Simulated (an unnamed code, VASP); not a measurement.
**SnTe2: VASP beside the unnamed code**

Aim: how closely do two programs agree when they are given the same cell, functional and k mesh? The cell is taken from a series of runs on this material, whose earlier steps may have relaxed, scaled, displaced or heated it; both programs get it as it stands.

Program: the unnamed code. Level of theory: plane waves, with VASP 6.6.1 beside it; PBE. Results are calculated unless marked as measured.

**1. Set-up**

The cell holds 3 atoms: 1 Sn and 2 Te. Cell: a = 3.802 Å, b = 3.831 Å, c = 32.411 Å, α = 90.0°, β = 90.0°, γ = 119.8°. Vacuum lies along c.

**2. The unnamed code: zone-centre phonons, PBE**

The unnamed code runs on its PAW soft_1 files.

Second derivatives magnify differences that forces hide, and they need a tight electronic threshold.

Input file input.yaml:

```yaml
crystal:
  lattice:
    - [3.8021824467, 0.0, 0.0]
    - [-1.9010912234, 3.3257144546, 0.0]
    - [0.0, 0.0, 32.41096548]
  atoms:
    - { symbol: Sn, position: [0.3347811036, 0.6695622071, 0.3085375537] }
    - { symbol: Te, position: [0.6659427815, 0.3318855631, 0.3746343774] }
    - { symbol: Te, position: [0.6659427815, 0.3318855631, 0.2424407299] }
  periodic: [true, true, false]
kpoints:
  mp_grid: { grid: [12, 12, 1] }
hamiltonian:
  xc: pbe
  pseudopotentials: { kind: paw, paw: { folder: soft_1 } }
scf:
  occupations: { method: methfessel_paxton, width: 0.2 }
output:
  eigenvalues: true
phonons:
  method: dfpt
```

Run with:

```sh
$ dft run input.yaml --threads 4 --pin off --max-ram 16384MiB --backend cpu --events-out ev --progress --plain --runs-dir out
```

Numbers of over 12 decimals in the logs are rounded to 6 here.

The program printed:

```text
Warning: crystal.symmetry: narrowed to the stabiliser of the run's FFT grids — unitary ops 4 → 2. A phonons.method: dfpt run fills in the rows of the dynamical matrix that it does not solve by its symmetry operations, which is exact only for operations that map its FFT grids onto themselves: filled in by any other, the frequencies could depend on the order in which like atoms are typed, or, by more than the grids' own error, on where the crystal sits among the grids' points. Excluded: 2 operations. The run can therefore solve more perturbations, solve them on more k-points, or both, and cost more. [rest of the remark cut]
Engine: dft, aarch64-unknown-linux-gnu
Pseudopotentials: kind: paw
Pseudopotential: Sn, paw, valence charge 14, recommended cutoff 420 eV (normal), soft_1/Sn.paw
Pseudopotential: Te, paw, valence charge 16, recommended cutoff 420 eV (normal), soft_1/Te.paw
Functional definition: PBE
  parameter kappa = 0.804
  parameter beta = 0.066725
  exchange = pbe_x(kappa = kappa, mu = beta*pi^2/3)
  correlation = pbe_c(beta = beta)
Crystal: 3 atoms, lattice volume = 409.836 Å³
Basis set: ecut = 420 eV, 8009 PW (Γ), exchange–correlation on 54×54×450 points (8 copies of the dense FFT grid, shifted against one another)
Bands: 28, of which v1, the nominal top of the filled ones, is band 23 counted from 1 (22 counted from 0)
Symmetry: 4 space group operations
k-points: 43 of 144 (irreducible under 2 space group operations, time reversal used)
Non-local potential: Sn, projectors of the file, l = 0: 2, l = 1: 2, l = 2: 2, l = 3: 1
Non-local potential: Te, projectors of the file, l = 0: 2, l = 1: 2, l = 2: 2, l = 3: 1
PAW form: soft (Blöchl's): semilocal exchange-correlation on the pseudo side does not see the compensation charge
PAW one-centre angular grid: Sn, 590 points (default); XC on 64 Gauss nodes
PAW one-centre angular grid: Te, 590 points (default); XC on 64 Gauss nodes
Initial density: superposition of atomic densities (neutral atoms: chi_scale 0, normalization atom)
Initial wavefunctions: pseudopotential atomic-orbital guess
Functional: x = pbe(κ = 0.804, μ = 0.219515), c = pbe(β = 0.066725)
iter 1 solved again at ethr=4.58e-4 eV; its pass at ethr=3.10e-3 eV (dr2=2.11e-1 eV) is discarded
SCF iter   1: F=—  HF=-19984.116355 eV  |F-HF|=—  |Δ(HF+E_count)|=         —  Δρ=6.05e-3  dr2=2.16e-1  ethr=4.58e-4  ⟨swp⟩=2.0  Hψ=10162  notcnv=0
preconditioner: auto → LDOS  [metal: Δε(μ)=0.021 eV  Ē_g=8.040 eV  σ=0.200 eV  W_gap=0.09  n_scr=20 (ndim 8)  ℏωp=7.3 eV  f_vac=0.735  D(μ)=2.47/eV (n_scr^D=10)  β→1.0]
SCF iter   2: F=—  HF=-19984.066239 eV  |F-HF|=—  |Δ(HF+E_count)|=   5.01e-2  S|Δr|=    0.00e0  Δρ=2.11e-3  dr2=2.10e-2  ethr=4.58e-4  ⟨swp⟩=3.3  Hψ=2543  notcnv=0
SCF iter   3: F=—  HF=-19984.071177 eV  |F-HF|=—  |Δ(HF+E_count)|=   4.94e-3  S|Δr|=    0.00e0  Δρ=1.12e-3  dr2=1.31e-2  ethr=4.57e-5  ⟨swp⟩=2.9  Hψ=2674  notcnv=0  defer=1
SCF iter   4: F=—  HF=-19984.068018 eV  |F-HF|=—  |Δ(HF+E_count)|=   3.16e-3  S|Δr|=    0.00e0  Δρ=2.16e-4  dr2=3.49e-4  ethr=2.85e-5  ⟨swp⟩=3.7  Hψ=2625  notcnv=0  defer=7
SCF iter   5: F=—  HF=-19984.067920 eV  |F-HF|=—  |Δ(HF+E_count)|=   9.73e-5  S|Δr|=    0.00e0  Δρ=5.60e-5  dr2=3.58e-5  ethr=7.59e-7  ⟨swp⟩=3.5  Hψ=2571  notcnv=0  defer=7
SCF iter   6: F=—  HF=-19984.067922 eV  |F-HF|=—  |Δ(HF+E_count)|=   1.37e-6  S|Δr|=    0.00e0  Δρ=1.15e-5  dr2=4.11e-7  ethr=7.77e-8  ⟨swp⟩=2.7  Hψ=2314  notcnv=0  defer=7
SCF iter   7: F=—  HF=-19984.067912 eV  |F-HF|=—  |Δ(HF+E_count)|=   9.21e-6  S|Δr|=    0.00e0  Δρ=2.38e-6  dr2=3.46e-8  ethr=8.93e-10  ⟨swp⟩=3.8  Hψ=2328  notcnv=0  defer=7
SCF iter   8: F=—  HF=-19984.067913 eV  |F-HF|=—  |Δ(HF+E_count)|=   9.51e-8  S|Δr|=    0.00e0  Δρ=4.58e-7  dr2=1.02e-9  ethr=7.52e-11  ⟨swp⟩=3.7  Hψ=2813  notcnv=0  defer=7
SCF iter   9: F=—  HF=-19984.067913 eV  |F-HF|=—  |Δ(HF+E_count)|=   4.79e-9  S|Δr|=    0.00e0  Δρ=1.33e-7  dr2=7.42e-11  ethr=2.22e-12  ⟨swp⟩=3.6  Hψ=2576  notcnv=0  defer=7
SCF iter  10: F=-19984.067913 eV  HF=-19984.067913 eV  |F-HF|=1.38e-10  |Δ(HF+E_count)|=  9.50e-10  S|Δr|=    0.00e0  Δρ=3.12e-8  dr2=4.11e-12  ethr=1.00e-12  ⟨swp⟩=17.1  Hψ=9310  notcnv=0
SCF 1 converged in 10 iterations: F = -19984.067913 eV  dr2 = 4.11e-12
  greatest PAW one-centre occupation: 0.998 electrons in one spin orbital (limit 2), on the Te atom at site 1 (counted from 0), in its partial waves of l = 2
DFPT response loops at Γ: preconditioner auto → none (partly filled bands, converged f_vac=0.738); β = 0.50; Broyden in place of MSR1
SCF converged after 10 iterations
Stability not checked: this state was not tested for a lower state beside it, because cold or Methfessel-Paxton smearing, or corrected tetrahedra, fill the levels in a way that the test cannot read (fill_not_monotonic; see scf.lower_state_search)
Free energy (F): -19984.067913 eV
Harris-Foulkes:  -19984.067913 eV  (|F-HF|=1.38e-10)
Internal energy: -19984.067823 eV  (E = F + TS)
E sigma→0 (E₀):  -19984.067890 eV
Entropy (-TS):   -0.000090 eV (-0.030 meV/atom)
Fermi energy:    -5.100513 eV
Step filling:    the computed levels leave a gap of 0.0171 eV = 0.1 smearing widths at the electron count; against every level under it full and every level over it empty, smearing changes F+E_penalty+E_count by -2.062 meV and its σ→0 estimate by -2.040 meV
--- Per-component energies (eV) ---
  E_band       = -1250.362370
  E_kinetic    = 508.902532
  E_local      = -94581.150247  (includes V_loc(G=0)·N_el)
  E_nonlocal   = 275.068107
  E_hartree    = 46969.546564
  E_xc         = -369.409239
  E_vxc        = -282.001656  (∫ρ·V_xc dr)
  E_paw        = -13708.869858  (= ΣΔE_a)
  E_vpaw       = -1110.274588  (= ΣTr[D̂ρ^β])
  E_aug_tail   = 0.000469  (compensation charges beyond the density's cutoff)
  E_ewald      = 40921.843849
  E_smearing   = -0.000090  (= −TS)
  E_closure    = 0.000000  (closes the sum)
  Σ components = -19984.067913   (vs F -19984.067913, Δ=0.00e0)
--- Band table (eV; the first three rows and the last of 43) ---
  k-point 0: bands = [... 19 lower, -4.5080, -4.4539, -4.4131, -4.0082, -3.9418, -1.1124 (-1.1126°), -0.9708 (-0.9708°), -0.9126, ... 1 higher]
  k-point 1: bands = [... 19 lower, -5.4177, -4.5847, -4.5819, -4.0396, -4.0185, -1.4016 (-1.4016°), -0.8505 (-0.8508°), -0.8193, ... 1 higher]
  k-point 2: bands = [... 19 lower, -6.6135, -5.6926, -4.9812, -4.2858, -3.9727, -2.1403, -0.7030 (-0.7030°), -0.5155, ... 1 higher]
  k-point 42: bands = [... 19 lower, -8.2252, -8.1328, -6.7254, -5.9260, -5.2234, -3.3327, -1.2075, -1.0627, ... 1 higher]
  ° read free of the cell's end (the report's vacuum.weakly_bound_levels)
--- Phonons (Γ-DFPT): 9 representative perturbations + reference, on 43 of 144 k-points (Σ response iterations 34) ---
  ASR residual: 3.073e-4 → 0.000e0 eV/Å²; symmetrization residual: 7.919e-5 eV/Å²
  The last average, over the group as it would stand without the narrowing to the FFT grids, took up to 1.813e-5 eV/Å² of the zone centre's force constants
  ASR residual per site (eV/Å²): 3.07e-4 8.29e-5 6.65e-5
  Γ frequencies (cm⁻¹): 0.00 0.00 0.00 51.67 52.69 82.61 83.15 96.75 101.92
  non-analytic LO–TO correction: not included (Born effective charges unavailable; polar crystals: no LO–TO splitting at Γ)
```

The job ended after 2.4 min (4 threads of Arm Neoverse V1, shared host; peak memory 1.9 GiB).

(Continued in part 2 of 2.)

[Lines on the potential files, build, host, timing and source positions are cut from VASP's logs without a mark.]

[Logs are printed without paths, hosts, clocks, repeated set-up lines and the standing remarks that a program may print on its own settings, such as how far it seeks lower states.]

[Hosts, paths, dates, database ids (printed as entryN), source tags and the programs' standing remarks are cut or masked in the printed files.]

[VASP runs that did not converge can be left out without a line of their own.]
